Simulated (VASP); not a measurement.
# MgAsIr3 (Pm-3m) in VASP: notebook, part 2 of 2

VASP 6.6.1.

### 3 Relaxation of cell and atoms, PBE

This run uses another cell than the first one, of 17.23 Å³/atom, 0.908 times its volume.

INCAR

```
PREC = Accurate
ENCUT = 600
EDIFF = 1E-7
ISMEAR = 0
SIGMA = 0.1
LREAL = F
LASPH = T
NELM = 100
ALGO = Fast
ISIF = 3
LWAVE = F
LCHARG = F
GGA = PE
IBRION = 2
NSW = 90
EDIFFG = -0.04
```

KPOINTS

```
Automatic mesh
0
Gamma
  4 4 4
```

POSCAR

```
MgAsIr3
1.0
    4.4168430300      0.0000000000      0.0000000000
    0.0000000000      4.4168430300      0.0000000000
    0.0000000000      0.0000000000      4.4168430300
Mg As Ir
1 1 3
Direct
    0.0000000000      0.0000000000      0.0000000000
    0.5000000000      0.5000000000      0.5000000000
    0.5000000000      0.5000000000      0.0000000000
    0.0000000000      0.5000000000      0.5000000000
    0.5000000000      0.0000000000      0.5000000000
```

Potentials or basis: VASP PAW PBE potentials, release 64 (Mg, As, Ir).

Command:

```bash
$ cat potpaw_PBE.64/Mg/POTCAR potpaw_PBE.64/As/POTCAR potpaw_PBE.64/Ir/POTCAR > POTCAR
$ mpirun -np 1 vasp_std > vasp.out
```

OUTCAR:

```text
PREC = Accurate
   ENCUT = 600
   EDIFF = 1E-7
   ISMEAR = 0
   LREAL = F
   LASPH = T
   NELM = 100
   ISIF = 3
   GGA = PE
   IBRION = 2
   NSW = 90
   EDIFFG = -0.04

 ion  position               nearest neighbor table
   1  0.000  0.000  0.000-   3 3.12   4 3.12   5 3.12   4 3.12   5 3.12   3 3.12   4 3.12   4 3.12
                             3 3.12   5 3.12   5 3.12   3 3.12
   2  0.500  0.500  0.500-   3 2.21   4 2.21   5 2.21   3 2.21   5 2.21   4 2.21
   3  0.500  0.500  0.000-   2 2.21   2 2.21   4 3.12   5 3.12   1 3.12   4 3.12   5 3.12   1 3.12
                             5 3.12   5 3.12   1 3.12   4 3.12   4 3.12   1 3.12
   4  0.000  0.500  0.500-   2 2.21   2 2.21   3 3.12   5 3.12   1 3.12   3 3.12   1 3.12   5 3.12
                             1 3.12   1 3.12   3 3.12   5 3.12   3 3.12   5 3.12
   5  0.500  0.000  0.500-   2 2.21   2 2.21   3 3.12   4 3.12   1 3.12   3 3.12   1 3.12   3 3.12
                             4 3.12   3 3.12   1 3.12   4 3.12   1 3.12   4 3.12

  LATTYP: Found a simple cubic cell.
 ALAT       =     4.4168430300

  Lattice vectors:

 A1 = (   4.4168430300,   0.0000000000,   0.0000000000)
 A2 = (   0.0000000000,   4.4168430300,   0.0000000000)
 A3 = (   0.0000000000,   0.0000000000,   4.4168430300)

Analysis of symmetry for initial positions (statically):
=====================================================================
 Subroutine PRICEL returns:
 Original cell was already a primitive cell.
[... 170 lines left out ...]
  --------------------------------------------------------------------------------------
  -------------------------------------------------------------------------------------
  Total       10.2044971     10.2044971     10.2044971      0.0000000      0.0000000     -0.0000000
  in kB      189.7432309    189.7432309    189.7432309      0.0000000      0.0000000     -0.0000000
  external PRESSURE =     189.7432309 kB  Pullay stress =       0.0000000 kB
[... 26 lines left out ...]
--------------------------------------- Ionic step        2  -------------------------------------------

 number of electron      33.9999998 magnetization

 E-fermi :   3.7431     XC(G=0): -10.1940

 val. band max:        3.7387509661   @ k =   0.5000   0.2500   0.2500
 cond. band min:       3.8114859648   @ k =   0.2500   0.0000   0.0000
 fundamental gap:      0.0727349987
 Fermi energy:         3.7431372090

 k-point     1 :       0.0000    0.0000    0.0000
  band No.  band energies     occupation
      1      -9.5226      2.00000
      2      -1.0378      2.00000
      3       0.5382      2.00000
      4       0.5382      2.00000
      5       0.5382      2.00000
      6       0.8167      2.00000
[... 306 lines left out ...]
--------------------------------------- Ionic step        4  -------------------------------------------

 number of electron      34.0000007 magnetization

 Free energy of the ion-electron system (eV)
  ---------------------------------------------------
  ext. energy  EPLUGINS =         0.00000000
  ---------------------------------------------------
  free energy    TOTEN  =       -29.37754857 eV

  energy without entropy =      -29.35469902  energy(sigma->0) =      -29.36612380

 E-fermi :   5.4604     XC(G=0): -11.0338

 val. band max:        5.4214987473   @ k =   0.2500   0.2500   0.2500
 cond. band min:       5.5091615916   @ k =   0.5000   0.2500   0.2500
 fundamental gap:      0.0876628444
 Fermi energy:         5.4604045282

 k-point     1 :       0.0000    0.0000    0.0000
  band No.  band energies     occupation
      1      -9.3103      2.00000
      2      -0.3241      2.00000
      3       1.2004      2.00000
      4       1.2004      2.00000
      5       1.2004      2.00000
      6       1.9920      2.00000
[... 261 lines left out ...]
  FREE ENERGIE OF THE ION-ELECTRON SYSTEM (eV)
  ---------------------------------------------------
  free  energy   TOTEN  =       -29.3775485739 eV

  energy  without entropy=      -29.3546990216  energy(sigma->0) =      -29.36612380

 reached required accuracy - stopping structural energy minimisation
```

OSZICAR:

```text
N       E                     dE             d eps       ncg     rms          rms(c)
DAV:   1     0.329716368716E+03    0.32972E+03   -0.16051E+04   420   0.168E+03
DAV:   2    -0.334721248930E-01   -0.32975E+03   -0.31454E+03   420   0.436E+02
DAV:   3    -0.288678820074E+02   -0.28834E+02   -0.27302E+02   611   0.115E+02
[... 61 lines left out ...]
RMM:   7    -0.293775479497E+02   -0.51918E-05   -0.60471E-05   431   0.394E-02    0.746E-03
RMM:   8    -0.293775486245E+02   -0.67476E-06   -0.95083E-06   452   0.164E-02    0.430E-03
RMM:   9    -0.293775484890E+02    0.13549E-06   -0.17099E-06   433   0.100E-02    0.217E-03
RMM:  10    -0.293775486228E+02   -0.13384E-06   -0.12759E-06   404   0.630E-03    0.155E-03
RMM:  11    -0.293775485739E+02    0.48951E-07   -0.16166E-07   242   0.429E-03
   4 F= -.29377549E+02 E0= -.29366124E+02  d E =-.499235E+00
```

CONTCAR:

```text
MgAsIr3
   1.00000000000000
     4.5720381319067034    0.0000000000000000   -0.0000000000000000
     0.0000000000000000    4.5720381319067034   -0.0000000000000000
     0.0000000000000000    0.0000000000000000    4.5720381319067034
  Mg              As              Ir
     1     1     3
Direct
     0.0000000000000000    0.0000000000000000    0.0000000000000000
     0.5000000000000000    0.5000000000000000    0.5000000000000000
     0.5000000000000000    0.5000000000000000    0.0000000000000000
     0.0000000000000000    0.5000000000000000    0.5000000000000000
     0.5000000000000000    0.0000000000000000    0.5000000000000000

  0.00000000E+00  0.00000000E+00  0.00000000E+00
  0.00000000E+00  0.00000000E+00  0.00000000E+00
  0.00000000E+00  0.00000000E+00  0.00000000E+00
  0.00000000E+00  0.00000000E+00  0.00000000E+00
  0.00000000E+00  0.00000000E+00  0.00000000E+00
```

Run time: 1.8 min. Hardware: 1 thread of AMD EPYC 7R43 (Zen 3), shared host; peak memory 0.19 GiB.

Results:

```yaml
Free_energy: -29.3775 eV
Relaxed_volume: 19.11 Å³/atom
Relaxed_cell: a = 4.572 Å, b = 4.572 Å, c = 4.572 Å, α = 90.00°, β = 90.00°, γ = 90.00°
Space_group_after_relaxing_to_0.05_Å: Pm-3m (No. 221)
Energy_gained_by_relaxing: 99.8 meV/atom
Ionic_steps: 4
Pressure_after_relaxing: -0.1 GPa
Band_gap_on_the_k_mesh: zero (band 17 reaches 5.55 eV, above the bottom of band 18 at 5.22 eV)
```

The path:
| step | energy change (eV) | largest force (eV/Å) | pressure (GPa) | volume (Å³) |
| --- | --- | --- | --- | --- |
| 1 | 0.0000 | 0.0000 | 18.97 | 86.17 |
| 2 | 0.6568 | 0.0000 | -16.60 | 114.21 |
| 3 | -0.4980 | 0.0000 | -0.78 | 96.02 |
| 4 | -0.4992 | 0.0000 | -0.13 | 95.57 |

Final structure:
```
CELL_PARAMETERS angstrom
4.57204 0.00000 0.00000
0.00000 4.57204 0.00000
0.00000 0.00000 4.57204
ATOMIC_POSITIONS crystal
Mg 0.00000 0.00000 0.00000
As 0.50000 0.50000 0.50000
Ir 0.50000 0.50000 0.00000
Ir 0.00000 0.50000 0.50000
Ir 0.50000 0.00000 0.50000
```

Caveat: spin-orbit coupling is left out, which moves the levels of the heavy elements.

### 4 Single point, PBE

This run uses another cell than the first one, of 17.23 Å³/atom, 0.908 times its volume.

INCAR

```
SYSTEM = MgAsIr3
ALGO = Normal
EDIFF = 1E-6
ENCUT = 600
GGA = PE
GGA_COMPAT = .False.
ISIF = 2
ISMEAR = 0
LASPH = .True.
LCHARG = .False.
LREAL = .False.
LWAVE = .False.
NBANDS = 46
NELM = 120
PREC = Accurate
SIGMA = 0.1
```

KPOINTS

```
k-points
0
Gamma
  4 4 4
  0 0 0
```

POSCAR is that of step 3.

Potentials or basis: VASP PAW PBE potentials, release 64 (Mg_sv, As_d, Ir_sv_GW).

Command:

```bash
$ cat potpaw_PBE.64/Mg_sv/POTCAR potpaw_PBE.64/As_d/POTCAR potpaw_PBE.64/Ir_sv_GW/POTCAR > POTCAR
$ mpirun -np 1 vasp_std > vasp.out
```

OUTCAR:

```text
SYSTEM = MgAsIr3
   EDIFF = 1E-6
   ENCUT = 600
   GGA = PE
   ISIF = 2
   ISMEAR = 0
   LASPH = .True.
   LREAL = .False.
   NELM = 120
   PREC = Accurate

 ion  position               nearest neighbor table
   1  0.000  0.000  0.000-
   2  0.500  0.500  0.500-   3 2.21   4 2.21   5 2.21   3 2.21   5 2.21   4 2.21
   3  0.500  0.500  0.000-   2 2.21   2 2.21   5 3.12   4 3.12   4 3.12   5 3.12   5 3.12   5 3.12
                             4 3.12   4 3.12
   4  0.000  0.500  0.500-   2 2.21   2 2.21   5 3.12   3 3.12   5 3.12   3 3.12   3 3.12   5 3.12
                             3 3.12   5 3.12
   5  0.500  0.000  0.500-   2 2.21   2 2.21   4 3.12   3 3.12   3 3.12   3 3.12   4 3.12   3 3.12
                             4 3.12   4 3.12

  LATTYP: Found a simple cubic cell.
 ALAT       =     4.4168430300

  Lattice vectors:

 A1 = (   4.4168430300,   0.0000000000,   0.0000000000)
 A2 = (   0.0000000000,   4.4168430300,   0.0000000000)
 A3 = (   0.0000000000,   0.0000000000,   4.4168430300)

Analysis of symmetry for initial positions (statically):
=====================================================================
[... 167 lines left out ...]
 cond. band min:       7.4964638104   @ k =   0.5000   0.2500   0.2500
 fundamental gap:      0.1174186498
 Fermi energy:         7.3909272049

 k-point     1 :       0.0000    0.0000    0.0000
  band No.  band energies     occupation
      1     -84.5432      2.00000
      2     -84.5329      2.00000
      3     -84.5329      2.00000
      4     -68.4884      2.00000
      5     -42.0503      2.00000
      6     -42.0503      2.00000
[... 479 lines left out ...]
     45      16.3584      0.00000
     46      17.3800      0.00000

------------------------ aborting loop because EDIFF is reached ----------------------------------------

  FORCE on cell =-STRESS in cart. coord.  units (eV):
  Direction    XX          YY          ZZ          XY          YZ          ZX
  --------------------------------------------------------------------------------------
  -------------------------------------------------------------------------------------
  Total        9.3451204      9.3451204      9.3451204      0.0000000      0.0000000     -0.0000000
  in kB      173.7639125    173.7639125    173.7639125      0.0000000      0.0000000     -0.0000000
  external PRESSURE =     173.7639125 kB  Pullay stress =       0.0000000 kB

 VOLUME and BASIS-vectors are now :
 -----------------------------------------------------------------------------
  energy-cutoff  :      600.00
  volume of cell :       86.17
      direct lattice vectors                 reciprocal lattice vectors
     4.416843030  0.000000000  0.000000000     0.226406054  0.000000000  0.000000000
     0.000000000  4.416843030  0.000000000     0.000000000  0.226406054  0.000000000
     0.000000000  0.000000000  4.416843030     0.000000000  0.000000000  0.226406054

 POSITION                                       TOTAL-FORCE (eV/Angst)
 -----------------------------------------------------------------------------------
      0.00000      0.00000      0.00000         0.000000      0.000000      0.000000
      2.20842      2.20842      2.20842         0.000000      0.000000      0.000000
      2.20842      2.20842      0.00000         0.000000      0.000000      0.000000
      0.00000      2.20842      2.20842         0.000000      0.000000      0.000000
      2.20842      0.00000      2.20842         0.000000      0.000000      0.000000
 -----------------------------------------------------------------------------------
    total drift:                                0.000000      0.000000      0.000000

  FREE ENERGIE OF THE ION-ELECTRON SYSTEM (eV)
  ---------------------------------------------------
  free  energy   TOTEN  =       -30.6760581987 eV

  energy  without entropy=      -30.6630598452  energy(sigma->0) =      -30.66955902
```

OSZICAR:

```text
N       E                     dE             d eps       ncg     rms          rms(c)
DAV:   1     0.119199195992E+04    0.11920E+04   -0.49649E+04  1458   0.593E+03
DAV:   2     0.109291053924E+03   -0.10827E+04   -0.10489E+04  1222   0.127E+03
DAV:   3    -0.249707363257E+02   -0.13426E+03   -0.12837E+03  1072   0.241E+02
DAV:   4    -0.340056445545E+02   -0.90349E+01   -0.88938E+01  1246   0.616E+01
DAV:   5    -0.342678661885E+02   -0.26222E+00   -0.26150E+00  1172   0.970E+00    0.979E+01
DAV:   6    -0.307710224754E+02    0.34968E+01   -0.15329E+01  1262   0.244E+01    0.500E+01
DAV:   7    -0.306992532864E+02    0.71769E-01   -0.68419E-01  1226   0.820E+00    0.200E+01
DAV:   8    -0.306769529966E+02    0.22300E-01   -0.85421E-02  1218   0.184E+00    0.164E+00
DAV:   9    -0.306760713578E+02    0.88164E-03   -0.78909E-03  1234   0.102E+00    0.808E-01
DAV:  10    -0.306760736805E+02   -0.23227E-05   -0.78994E-04  1140   0.198E-01    0.617E-02
DAV:  11    -0.306760585266E+02    0.15154E-04   -0.63733E-05  1234   0.782E-02    0.355E-02
DAV:  12    -0.306760581987E+02    0.32792E-06   -0.41522E-06   996   0.263E-02
   1 F= -.30676058E+02 E0= -.30669559E+02  d E =-.129984E-01
```

Run time: 28 s. Hardware: 1 thread of Intel Xeon 6975P-C (Granite Rapids), shared host; peak memory 0.23 GiB.

Results:

* Free energy: -30.6761 eV
* Pressure: 17.4 GPa
* Band gap on the k mesh: zero (band 38 reaches 7.38 eV, above the bottom of band 39 at 7.18 eV)

Levels at points of the mesh, in eV from the Fermi level:
| k point | band 35 | band 36 | band 37 | band 38 | band 39 | band 40 | band 41 | band 42 |
| --- | --- | --- | --- | --- | --- | --- | --- | --- |
| (0.00, 0.00, 0.00) | -1.44 | -1.44 | -0.22 | -0.22 | -0.22 | 0.28 | 3.57 | 3.57 |
| (0.50, 0.00, 0.00) | -1.52 | -1.52 | -1.07 | -0.21 | 0.69 | 0.69 | 3.26 | 3.52 |
| (0.50, 0.50, 0.00) | -1.88 | -1.48 | -0.77 | -0.01 | 0.41 | 0.41 | 1.92 | 2.55 |
| (0.50, 0.50, 0.50) | -0.95 | -0.88 | -0.88 | -0.14 | -0.14 | -0.14 | 1.46 | 1.46 |

Caveat: the cutoff is under 1.25 times the usual one of these potentials, so pressure, stress and relaxed cells hold a basis-set (Pulay) error; spin-orbit coupling is left out, which moves the levels of the heavy elements.

### 5 Overview

```tsv
task	potentials or basis	cell	cutoff (eV)	second run	gap on the mesh (eV)	pressure (GPa)
single point	VASP PAW PBE potentials, release 64 (Mg, As, Ir)	a = 4.562 Å, 5 atoms	520	-	none	0.8
relaxation of cell and atoms	VASP PAW PBE potentials, release 64 (Mg, As, Ir)	relaxed from a = 4.417 Å, 5 atoms	600	-	none	-0.1
single point	VASP PAW PBE potentials, release 64 (Mg_sv, As_d, Ir_sv_GW)	a = 4.417 Å, 5 atoms	600	valence_matched	none	17.4
```

Alike in all rows: level PBE; no spin polarisation; k mesh 4 × 4 × 4; smearing gaussian 0.1 eV.

Caveats: spin-orbit coupling is left out, which moves the levels of the heavy elements; the cutoff is under 1.25 times the usual one of these potentials, so pressure, stress and relaxed cells hold a basis-set (Pulay) error (some runs).

Absolute energies hang on the potentials; compare differences alone.

The «fundamental gap» in VASP's log is the distance between the sampled levels on either side of the Fermi energy, which even a metal has on a finite mesh.

A second look at the settings:

A setting needs another look in one of the VASP runs behind these results (MgAsIr3, PBE, 4×4×4 mesh, Mg_sv As_d Ir_sv_GW). ENCUT = 600 eV leaves little margin over the default cutoff (ENMAX) of the Mg_sv potential. An incomplete basis shows most in the stress, where it acts as a false pressure (Pulay stress), and so also in a relaxed cell. The usual choice for stresses is about 1.3 times the largest ENMAX.

So the calculation was run again with this line in the INCAR, and nothing else changed:

```
ENCUT = 650
```

|  | first run | second run |
| --- | --- | --- |
| pressure (GPa) | 17.38 | 17.57 |

Here the values hardly move, which could only be known by checking.

Both runs used VASP 6.6.1, the later one in a build with local bug fixes that don't change this comparison. The second took 39 s on one core of an Intel Xeon 6975P-C, on a shared host.
